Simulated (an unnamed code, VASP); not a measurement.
# Cross-check of TiTe2 between VASP and the unnamed code

One calculation is typed for both programs; each brings its own data sets. How far apart do they land? The cell is taken from a series of runs on this material, whose earlier steps may have relaxed, scaled, displaced or heated it; both programs get it as it stands.

Method: plane waves, with VASP 6.6.1 beside it; PBE, in the unnamed code.

### 1. Set-up

The cell holds 3 atoms: 1 Ti and 2 Te. Cell: a = 3.748 Å, b = 3.889 Å, c = 31.000 Å, α = 90.0°, β = 90.0°, γ = 118.8°. Vacuum lies along c.

Coordinates:

```cif
data_structure
_symmetry_space_group_name_H-M 'P 1'
_symmetry_Int_Tables_number 1
_cell_length_a 3.7479
_cell_length_b 3.8893
_cell_length_c 31.0000
_cell_angle_alpha 90.000
_cell_angle_beta 90.000
_cell_angle_gamma 118.805
_cell_volume 395.96
loop_
_atom_site_label
_atom_site_type_symbol
_atom_site_fract_x
_atom_site_fract_y
_atom_site_fract_z
_atom_site_occupancy
Ti1 Ti 0.33591 0.67181 0.32258 1
Te2 Te 0.66538 0.33076 0.37938 1
Te3 Te 0.66538 0.33076 0.26579 1
```

### 2. VASP: zone-centre phonons, PBE, pair 1

Second derivatives magnify differences that forces hide, and they need a tight electronic threshold.

Lines of VASP's logs that name or quote its potential files are left out.

Contents of INCAR:

```
SYSTEM = TiTe2
PREC = Accurate
ENCUT = 500
EDIFF = 1E-08
NELM = 120
ISMEAR = 0
SIGMA = 0.01
LREAL = .FALSE.
ALGO = Normal
GGA = PE
NBANDS = 18
LASPH = .TRUE.
LORBIT = 11
LWAVE = .FALSE.
LCHARG = .FALSE.
ISIF = 2
LDIPOL = .TRUE.
IDIPOL = 3
DIPOL = 0.5 0.5 0.323
LVHAR = .TRUE.
IBRION = 8
GGA_COMPAT = .FALSE.
EFERMI = MIDGAP
NELMDL = -8
KPAR = 2
```

Contents of POSCAR:

```
TiTe2
1.0
    3.7478685862      0.0000000000      0.0000000000
   -1.8739342931      3.4080368761      0.0000000000
    0.0000000000      0.0000000000     31.0000000000
Ti Te
1 2
Direct
    0.3359056123      0.6718112245      0.3225806452
    0.6653805272      0.3307610543      0.3793758064
    0.6653805272      0.3307610543      0.2657854840
```

Contents of KPOINTS:

```
Automatic mesh
0
Gamma
12 12 1
0 0 0
```

PAW data sets: Ti_sv and Te (PBE family, release 64).

On the command line:

```sh
$ mpirun -np 2 vasp_std
```

Numbers of over 12 decimals in the logs are rounded to 6 here.

The program printed:

```text
[banner, memory and clock lines left out]
running    2 mpi-ranks, on    1 nodes
 distrk:  each k-point on    1 cores,    2 groups
 distr:  one band on    1 cores,    1 groups

 POSCAR found type information on POSCAR TiTe
 POSCAR found :  2 types and       3 ions
 LDA part: xc-table for (Slater+PW92), standard interpolation
 POSCAR, INCAR and KPOINTS ok, starting setup
 FFT: planning ... GRIDC
 FFT: planning ... GRID_SOFT
 FFT: planning ... GRID
 WAVECAR not read
 entering main loop
       N       E                     dE             d eps       ncg     rms          rms(c)
DAV:   1     0.145941772300E+03    0.14594E+03   -0.97961E+03  1900   0.925E+02
DAV:   2     0.649876339726E+00   -0.14529E+03   -0.14289E+03  2150   0.216E+02
DAV:   3    -0.172597700776E+02   -0.17910E+02   -0.17851E+02  2866   0.703E+01
DAV:   4    -0.183149477265E+02   -0.10552E+01   -0.10503E+01  2176   0.165E+01
DAV:   5    -0.184105736899E+02   -0.95626E-01   -0.95551E-01  2368   0.404E+00
DAV:   6    -0.184116110014E+02   -0.10373E-02   -0.10372E-02  2110   0.520E-01
DAV:   7    -0.184116477574E+02   -0.36756E-04   -0.36755E-04  2374   0.855E-02
DAV:   8    -0.184116480460E+02   -0.28862E-06   -0.28850E-06  2136   0.875E-03    0.117E+01
DAV:   9    -0.193923309612E+02   -0.98068E+00   -0.50779E+01  1884   0.406E+01    0.193E+01
DAV:  10    -0.165017252509E+02    0.28906E+01   -0.60250E+01  2096   0.417E+01    0.706E+00
DAV:  11    -0.160299730876E+02    0.47175E+00   -0.14548E+00  1716   0.782E+00    0.379E+00
DAV:  12    -0.158488937178E+02    0.18108E+00   -0.17369E+00  2192   0.857E+00    0.195E+00
DAV:  13    -0.158496142389E+02   -0.72052E-03   -0.44797E-01  1652   0.527E+00    0.123E+00
DAV:  14    -0.158315099426E+02    0.18104E-01   -0.11560E-01  1638   0.255E+00    0.329E-01
[...]
DAV:  25    -0.158312683981E+02   -0.33279E-05   -0.13577E-07  1688   0.261E-03    0.208E-03
DAV:  26    -0.158312704438E+02   -0.20457E-05   -0.99395E-08  1892   0.183E-03    0.440E-04
DAV:  27    -0.158312722392E+02   -0.17954E-05   -0.43791E-08  1522   0.750E-04    0.478E-04
DAV:  28    -0.158312724932E+02   -0.25404E-06   -0.31531E-09  1530   0.389E-04    0.465E-04
DAV:  29    -0.158312730595E+02   -0.56627E-06   -0.65210E-09  1260   0.241E-04    0.125E-04
DAV:  30    -0.158312731512E+02   -0.91765E-07   -0.22882E-10  1320   0.187E-04    0.618E-05
DAV:  31    -0.158312732010E+02   -0.49800E-07    0.65356E-10   996   0.889E-05    0.523E-05
DAV:  32    -0.158312732101E+02   -0.90854E-08    0.87114E-10   910   0.541E-05
   1 F= -.15831273E+02 E0= -.15831273E+02  d E =-.170503E-44
 Linear response reoptimize wavefunctions to high precision
DAV:   1    -0.158312732167E+02   -0.65556E-08    0.90072E-10  1174   0.288E-05
DAV:   2    -0.158312732167E+02   -0.25466E-10    0.93169E-10   900   0.125E-05
 Linear response DOF=           6
 Linear response progress:
  Degree of freedom:   1/  6
       N       E                     dE             d eps       ncg     rms          rms(c)
RMM:   1    -0.734630892660E+00   -0.73463E+00    0.99904E+00  2699   0.133E+02
RMM:   2    -0.698423981372E+00    0.36207E-01   -0.34924E-01  4415   0.457E+00    0.209E-01
RMM:   3    -0.696005769177E+00    0.24182E-02   -0.21512E-02  4991   0.938E-01    0.111E-01
RMM:   4    -0.696456926478E+00   -0.45116E-03   -0.16917E-02  5593   0.468E-01    0.418E-02
RMM:   5    -0.697743734505E+00   -0.12868E-02   -0.82915E-04  5790   0.143E-01    0.218E-02
RMM:   6    -0.698495915154E+00   -0.75218E-03   -0.25892E-04  5413   0.717E-02    0.168E-02
RMM:   7    -0.698520579516E+00   -0.24664E-04   -0.52268E-05  5512   0.359E-02    0.293E-03
RMM:   8    -0.698438589441E+00    0.81990E-04   -0.21563E-05  6251   0.160E-02    0.128E-03
RMM:   9    -0.698468564743E+00   -0.29975E-04   -0.26050E-05  6425   0.714E-03    0.323E-04
RMM:  10    -0.698470527449E+00   -0.19627E-05   -0.17442E-05  6749   0.354E-03    0.260E-04
RMM:  11    -0.698482118181E+00   -0.11591E-04   -0.82325E-06  5984   0.215E-03    0.968E-05
RMM:  12    -0.698480929621E+00    0.11886E-05   -0.64766E-06  6470   0.128E-03    0.352E-05
[...]
RMM:  20    -0.706279395891E+00   -0.39041E-06   -0.14763E-06  3225   0.295E-04    0.295E-06
RMM:  21    -0.706279422653E+00   -0.26762E-07   -0.13749E-06  3462   0.264E-04    0.468E-06
RMM:  22    -0.706279435188E+00   -0.12536E-07   -0.12867E-06  2888   0.247E-04    0.792E-06
RMM:  23    -0.706279421393E+00    0.13795E-07   -0.12011E-06  3003   0.235E-04    0.778E-06
RMM:  24    -0.706279409892E+00    0.11502E-07   -0.11280E-06  3076   0.223E-04    0.831E-06
RMM:  25    -0.706279423794E+00   -0.13902E-07   -0.10533E-06  2676   0.212E-04    0.966E-06
RMM:  26    -0.706279429497E+00   -0.57031E-08   -0.98823E-07  2654   0.202E-04    0.107E-05
RMM:  27    -0.706279443080E+00   -0.13584E-07   -0.92432E-07  1592   0.193E-04    0.135E-05
RMM:  28    -0.706279458510E+00   -0.15430E-07   -0.86748E-07  3157   0.187E-04    0.126E-05
RMM:  29    -0.706279464004E+00   -0.54936E-08   -0.81251E-07  3201   0.180E-04    0.117E-05
 first order change of Fermi-energy   0.69884E+00
 force on displaced ion       1 direction 2 :   0.000  -5.801   0.000
 Linear response progress:
  Degree of freedom:   3/  6
       N       E                     dE             d eps       ncg     rms          rms(c)
[...]
RMM:  24    -0.720596719092E+00   -0.13498E-07   -0.99542E-07  3444   0.642E-04    0.437E-05
RMM:  25    -0.720596759296E+00   -0.40203E-07   -0.87422E-07  3178   0.587E-04    0.463E-05
RMM:  26    -0.720596787657E+00   -0.28361E-07   -0.78412E-07  3326   0.526E-04    0.557E-05
RMM:  27    -0.720596792648E+00   -0.49905E-08   -0.69454E-07  2745   0.476E-04    0.680E-05
RMM:  28    -0.720596857632E+00   -0.64984E-07   -0.62570E-07  4062   0.446E-04    0.594E-05
RMM:  29    -0.720596874332E+00   -0.16701E-07   -0.56740E-07  3916   0.404E-04    0.552E-05
RMM:  30    -0.720596876061E+00   -0.17287E-08   -0.51961E-07  3873   0.368E-04    0.524E-05
RMM:  31    -0.720596875367E+00    0.69350E-09   -0.47892E-07  3259   0.333E-04    0.539E-05
 first order change of Fermi-energy  -0.44684E-01
 force on displaced ion       1 direction 3 :  -0.000  -0.006 -23.079
 Linear response progress:
  Degree of freedom:   4/  6
       N       E                     dE             d eps       ncg     rms          rms(c)
RMM:   1    -0.423362016100E-01   -0.42336E-01    0.17506E-02  6442   0.101E+00
RMM:   2    -0.414779105658E-01    0.85829E-03   -0.35835E-03  5483   0.316E-01    0.753E-02
RMM:   3    -0.417135226553E-01   -0.23561E-03   -0.71736E-04  6249   0.119E-01    0.430E-02
RMM:   4    -0.418076008723E-01   -0.94078E-04   -0.13352E-04  6640   0.478E-02    0.323E-02
RMM:   5    -0.419923789106E-01   -0.18478E-03   -0.46562E-05  5703   0.357E-02    0.421E-03
RMM:   6    -0.419912232776E-01    0.11556E-05   -0.12415E-05  6751   0.147E-02    0.371E-03
RMM:   7    -0.419884729404E-01    0.27503E-05   -0.39069E-06  6501   0.728E-03    0.240E-03
RMM:   8    -0.419866761832E-01    0.17968E-05   -0.17564E-06  6312   0.420E-03    0.456E-04
RMM:   9    -0.419877051171E-01   -0.10289E-05   -0.22173E-06  7099   0.202E-03    0.263E-04
RMM:  10    -0.419879431693E-01   -0.23805E-06    0.89926E-07  7183   0.944E-04    0.139E-04
RMM:  11    -0.419880922181E-01   -0.14905E-06   -0.83644E-07  7078   0.504E-04    0.510E-05
RMM:  12    -0.419880522120E-01    0.40006E-07    0.65455E-07  7203   0.279E-04    0.233E-05
RMM:  13    -0.419880571767E-01   -0.49647E-08   -0.28291E-07  7258   0.149E-04    0.113E-05
RMM:  14    -0.419880649720E-01   -0.77953E-08    0.13733E-07  7133   0.841E-05    0.486E-06
RMM:  15    -0.419880626979E-01    0.22741E-08   -0.98974E-08  7271   0.459E-05    0.183E-06
 first order change of Fermi-energy  -0.28520E-03
 force on displaced ion       2 direction 1 :  -1.732   0.023  -0.004
 Linear response progress:
  Degree of freedom:   5/  6
       N       E                     dE             d eps       ncg     rms          rms(c)
RMM:   1    -0.436127251473E-01   -0.43613E-01    0.20132E-02  3726   0.101E+00
RMM:   2    -0.426069723240E-01    0.10058E-02   -0.37973E-03  3210   0.318E-01    0.755E-02
RMM:   3    -0.428249641985E-01   -0.21799E-03   -0.72812E-04  3610   0.122E-01    0.430E-02
RMM:   4    -0.429127668502E-01   -0.87803E-04   -0.13648E-04  3761   0.522E-02    0.337E-02
RMM:   5    -0.430353934301E-01   -0.12263E-03   -0.49144E-05  3220   0.473E-02    0.293E-02
RMM:   6    -0.430905815563E-01   -0.55188E-04   -0.22014E-05  3130   0.380E-02    0.498E-03
RMM:   7    -0.430878300736E-01    0.27515E-05   -0.81540E-06  4069   0.142E-02    0.332E-03
RMM:   8    -0.430832475939E-01    0.45825E-05   -0.16343E-06  4067   0.533E-03    0.867E-04
RMM:   9    -0.430839438140E-01   -0.69622E-06   -0.25484E-06  4096   0.248E-03    0.349E-04
RMM:  10    -0.430840227568E-01   -0.78943E-07   -0.11950E-06  4172   0.121E-03    0.199E-04
RMM:  11    -0.430843605651E-01   -0.33781E-06    0.16994E-07  4190   0.650E-04    0.851E-05
RMM:  12    -0.430845198937E-01   -0.15933E-06    0.21366E-07  4167   0.361E-04    0.348E-05
RMM:  13    -0.430845123438E-01    0.75499E-08    0.11771E-07  4207   0.205E-04    0.176E-05
RMM:  14    -0.430844964823E-01    0.15862E-07   -0.80117E-08  4196   0.107E-04    0.776E-06
RMM:  15    -0.430845130901E-01   -0.16608E-07   -0.10774E-08  3908   0.642E-05    0.721E-06
RMM:  16    -0.430845042430E-01    0.88471E-08   -0.20252E-08  4098   0.355E-05    0.386E-06
 first order change of Fermi-energy  -0.34951E+00
 force on displaced ion       2 direction 2 :   0.000  -2.109   0.260
 Linear response progress:
  Degree of freedom:   6/  6
       N       E                     dE             d eps       ncg     rms          rms(c)
RMM:   1    -0.104308343171E+00   -0.10431E+00   -0.80825E-02  3331   0.204E+00
RMM:   2    -0.774943022342E-01    0.26814E-01   -0.16876E-02  3278   0.521E-01    0.256E-01
RMM:   3    -0.743432231096E-01    0.31511E-02   -0.14999E-02  3200   0.437E-01    0.202E-01
[... 5 lines left out ...]
RMM:   9    -0.724886941830E-01   -0.53054E-04   -0.56949E-06  3546   0.956E-03    0.158E-03
RMM:  10    -0.725160698307E-01   -0.27376E-04   -0.29549E-06  3821   0.476E-03    0.874E-04
RMM:  11    -0.725506994729E-01   -0.34630E-04   -0.39391E-06  3572   0.338E-03    0.585E-04
RMM:  12    -0.725546736567E-01   -0.39742E-05   -0.31336E-06  3724   0.163E-03    0.252E-04
RMM:  13    -0.725630132813E-01   -0.83396E-05   -0.11138E-06  3687   0.120E-03    0.138E-04
RMM:  14    -0.725648229411E-01   -0.18097E-05   -0.13058E-06  3620   0.844E-04    0.116E-04
RMM:  15    -0.725639737958E-01    0.84915E-06   -0.40609E-07  3779   0.522E-04    0.680E-05
RMM:  16    -0.725633673990E-01    0.60640E-06   -0.39755E-07  3935   0.291E-04    0.374E-05
RMM:  17    -0.725621309042E-01    0.12365E-05   -0.12695E-07  3668   0.236E-04    0.260E-05
RMM:  18    -0.725617579859E-01    0.37292E-06   -0.21999E-07  3951   0.107E-04    0.132E-05
RMM:  19    -0.725614014471E-01    0.35654E-06   -0.11759E-07  3797   0.740E-05    0.980E-06
RMM:  20    -0.725612875628E-01    0.11388E-06   -0.78660E-08  3938   0.419E-05    0.466E-06
RMM:  21    -0.725612734952E-01    0.14068E-07   -0.46107E-08  4008   0.236E-05    0.432E-06
RMM:  22    -0.725612710291E-01    0.24661E-08   -0.34299E-08  3968   0.130E-05    0.303E-06
 first order change of Fermi-energy   0.64455E+00
 force on displaced ion       2 direction 3 :   0.000   0.306  -3.420
 Linear response finished
```

Hardware: 2 MPI ranks of Intel Xeon Platinum 8488C (Sapphire Rapids), shared host.

OUTCAR, selected parts (step 2):

```text
ion  position               nearest neighbor table
   1  0.336  0.672  0.323-   2 2.82   3 2.82   2 2.82   3 2.82   2 2.85   3 2.85
   2  0.665  0.331  0.379-   1 2.82   1 2.82   1 2.85   3 3.52
   3  0.665  0.331  0.266-   1 2.82   1 2.82   1 2.85   2 3.52

  LATTYP: Found a base centered orthorhombic cell.
 ALAT       =     3.7478685862
 B/A-ratio  =     1.8186533480
 C/A-ratio  =     8.2713679221

 Subroutine GETGRP returns: Found  4 space group operations
 (whereof  2 operations were pure point group operations)

The static configuration has the point symmetry C_1h.
 The point group associated with its full space group is C_2v.

 Found     43 irreducible k-points:

   k-points           NKPTS =     43   k-points in BZ     NKDIM =     43   number of bands    NBANDS=     18

   dimension x,y,z NGX =    28 NGY =   28 NGZ =  240
   dimension x,y,z NGXF=    56 NGYF=   56 NGZF=  480

   ENCUT  =  500.0 eV  36.75 Ry    6.06 a.u.   6.83  7.09 56.52*2*pi/ulx,y,z

   NELECT =      24.0000    total number of electrons

 k-points in reciprocal lattice and weights: Automatic mesh
   0.00000000  0.00000000  0.00000000       0.007
   0.08333333 -0.00000000  0.00000000       0.028
   0.16666667 -0.00000000  0.00000000       0.028
   0.25000000 -0.00000000  0.00000000       0.028
   0.33333333 -0.00000000  0.00000000       0.028
   0.41666667 -0.00000000  0.00000000       0.028
   0.50000000 -0.00000000  0.00000000       0.014
   0.00000000  0.08333333  0.00000000       0.014
   0.08333333  0.08333333  0.00000000       0.028
[...]
0.16666667  0.41666667  0.00000000       0.014
   0.00000000  0.50000000  0.00000000       0.007

 dipolmoment           0.000000      0.000000     -0.000000 electrons x Angstroem

 average (electrostatic) potential at core
       1 -84.3085       2 -96.5911       3 -96.5911

  Total       -0.6135433     -2.0292140      0.0391069      0.0000000      0.0000000      0.0000000
  in kB       -2.4825925     -8.2108496      0.1582391      0.0000000      0.0000000      0.0000000
  external PRESSURE =      -3.5117343 kB  Pullay stress =       0.0000000 kB

  energy-cutoff  :      500.00
  volume of cell :      395.96
      direct lattice vectors                 reciprocal lattice vectors
     3.747868586  0.000000000  0.000000000     0.266818320  0.146712028  0.000000000
    -1.873934293  3.408036876  0.000000000     0.000000000  0.293424055  0.000000000
     0.000000000  0.000000000 31.000000000     0.000000000  0.000000000  0.032258065

 POSITION                                       TOTAL-FORCE (eV/Angst)
 -----------------------------------------------------------------------------------
      0.00000      2.28956     10.00000         0.000000      0.001268      0.000000
      1.87393      1.12725     11.76065        -0.000000     -0.000634      0.015045
      1.87393      1.12725      8.23935        -0.000000     -0.000634     -0.015045
 -----------------------------------------------------------------------------------
    total drift:                                0.000000      0.000109     -0.000057

 Eigenvectors and eigenvalues of the dynamical matrix
 ----------------------------------------------------

   1 f  =   10.979522 THz    68.986374 2PiTHz  366.237447 cm-1    45.407636 meV
             X         Y         Z           dx          dy          dz
      0.000000  2.289557 10.000000     0.000000   -0.000000    0.989316
      1.873934  1.127246 11.760650    -0.000000    0.007530   -0.102810
      1.873934  1.127246  8.239350    -0.000000   -0.007530   -0.102810

   2 f  =    5.940047 THz    37.322416 2PiTHz  198.138639 cm-1    24.566049 meV
             X         Y         Z           dx          dy          dz
      0.000000  2.289557 10.000000    -0.000000   -0.914439   -0.000000
      1.873934  1.127246 11.760650     0.000000    0.280207   -0.058182
      1.873934  1.127246  8.239350     0.000000    0.280207    0.058182

   3 f  =    5.508886 THz    34.613351 2PiTHz  183.756654 cm-1    22.782911 meV
             X         Y         Z           dx          dy          dz
      0.000000  2.289557 10.000000     0.917833   -0.000000   -0.000000
      1.873934  1.127246 11.760650    -0.280697   -0.000000    0.000000
      1.873934  1.127246  8.239350    -0.280697   -0.000000    0.000000

   4 f  =    4.357178 THz    27.376960 2PiTHz  145.339829 cm-1    18.019834 meV
             X         Y         Z           dx          dy          dz
      0.000000  2.289557 10.000000     0.000000   -0.075399   -0.000000
      1.873934  1.127246 11.760650    -0.000000    0.023295    0.704709
      1.873934  1.127246  8.239350     0.000000    0.023295   -0.704709

   5 f  =    1.586220 THz     9.966516 2PiTHz   52.910613 cm-1     6.560077 meV
             X         Y         Z           dx          dy          dz
      0.000000  2.289557 10.000000    -0.000000   -0.000000    0.015423
      1.873934  1.127246 11.760650     0.000000   -0.706666    0.022449
      1.873934  1.127246  8.239350    -0.000000    0.706666    0.022449

   6 f  =    1.361578 THz     8.555050 2PiTHz   45.417368 cm-1     5.631033 meV
             X         Y         Z           dx          dy          dz
      0.000000  2.289557 10.000000     0.000000   -0.000000    0.000000
      1.873934  1.127246 11.760650    -0.707107   -0.000000   -0.000000
      1.873934  1.127246  8.239350     0.707107    0.000000    0.000000

   7 f/i=    0.001518 THz     0.009540 2PiTHz    0.050649 cm-1     0.006280 meV
             X         Y         Z           dx          dy          dz
      0.000000  2.289557 10.000000     0.000000   -0.397639   -0.000000
      1.873934  1.127246 11.760650     0.000000   -0.648800    0.000174
      1.873934  1.127246  8.239350     0.000000   -0.648800   -0.000174

   8 f/i=    0.002994 THz     0.018814 2PiTHz    0.099879 cm-1     0.012383 meV
             X         Y         Z           dx          dy          dz
      0.000000  2.289557 10.000000     0.396966    0.000000    0.000000
      1.873934  1.127246 11.760650     0.649006    0.000000   -0.000000
      1.873934  1.127246  8.239350     0.649006    0.000000    0.000000

   9 f/i=    2.956461 THz    18.575991 2PiTHz   98.616917 cm-1    12.226934 meV
             X         Y         Z           dx          dy          dz
      0.000000  2.289557 10.000000     0.000000    0.000000   -0.144967
      1.873934  1.127246 11.760650     0.000000   -0.023795   -0.699233
      1.873934  1.127246  8.239350     0.000000    0.023795   -0.699233

 ELASTIC MODULI CONTR FROM IONIC RELAXATION (kBar)
 Direction    XX          YY          ZZ          XY          YZ          ZX
 --------------------------------------------------------------------------------
 XX         -29.9223    -14.5783    -72.1085      0.0000      0.0000     -0.0000
 YY         -14.5783    -22.5023    -68.2773     -0.0000     -0.0000     -0.0000
 ZZ         -72.1085    -68.2773   -245.1128     -0.0000      0.0000     -0.0000
 XY           0.0000     -0.0000     -0.0000    -12.2916      0.0000      0.0000
 YZ           0.0000     -0.0000      0.0000      0.0000    -35.9622     -0.0000
 ZX          -0.0000     -0.0000     -0.0000      0.0000     -0.0000    -15.0863
 --------------------------------------------------------------------------------

 vacuum level on the upper side and lower side of the slab         2.409         2.409
```

This run has no spin polarisation, so a moment on Ti, if there is one, isn't seen. The gap is read on the k-mesh alone, so it is an upper bound where the band edges lie off the mesh. Energies printed during the response cycles are not total energies of the cell.

### Rerun: the dipole correction in a response run

The input of VASP's phonon run in step 2 combines linear response (IBRION = 8) with the dipole correction (LDIPOL). VASP doesn't warn of that, but in this version the combination can spoil the modes that move atoms along the normal. The modes show it: a free slab can be moved in any direction at no cost, so three of them must be zero, yet only two lie within 10 cm⁻¹ of zero.

The rerun leaves the dipole correction out. Changes to INCAR:

```diff
-LDIPOL = .TRUE.
-IDIPOL = 3
-DIPOL = 0.5 0.5 0.323
-LVHAR = .TRUE.
-KPAR = 2
+KPAR = 8
```

KPAR shares the k points among the ranks. The runs side by side:

| run | LDIPOL |
| --- | --- |
| first run | on |
| rerun | off |
| finite displacements | on |

The modes in cm⁻¹, with imaginary ones negative and each column sorted, so that a row need not be the same vibration throughout:

| no. | first run | rerun | finite displacements |
| --- | --- | --- | --- |
| 1 | -98.6 | -0.1 | 0.0 |
| 2 | -0.1 | 0.0 | 0.0 |
| 3 | -0.1 | 0.0 | 0.0 |
| 4 | 45.4 | 45.4 | 45.4 |
| 5 | 52.9 | 52.5 | 52.5 |
| 6 | 145.3 | 145.4 | 145.4 |
| 7 | 183.8 | 183.4 | 183.5 |
| 8 | 198.1 | 198.1 | 198.1 |
| 9 | 366.2 | 238.0 | 237.4 |

Finite displacements (IBRION = 6) are an independent check, and do work with the dipole correction. Row by row, the rerun and that check differ by at most 0.6 cm⁻¹. The first run was on 2 MPI ranks of Intel Xeon Platinum 8488C (Sapphire Rapids), shared host. The new runs used another build of VASP 6.6.1, on 8 MPI ranks of AMD EPYC (Zen 3) in a virtual machine, shared host.

Row by row, the first run and the rerun differ most at no. 1 (-98.6 against -0.1 cm⁻¹) and no. 9 (366.2 against 238.0 cm⁻¹). These values supersede the first ones. Other numbers and conclusions above still rest on the first settings, and may be off too.

(Continued in part 2 of 2.)

[Lines on the potential files, build, host, timing and source positions are cut from VASP's logs without a mark.]

[Logs are printed without paths, hosts, clocks, repeated set-up lines and the standing remarks that a program may print on its own settings, such as how far it seeks lower states.]

[Hosts, paths, dates, database ids (printed as entryN), source tags and the programs' standing remarks are cut or masked in the printed files.]

[VASP runs that did not converge can be left out without a line of their own.]
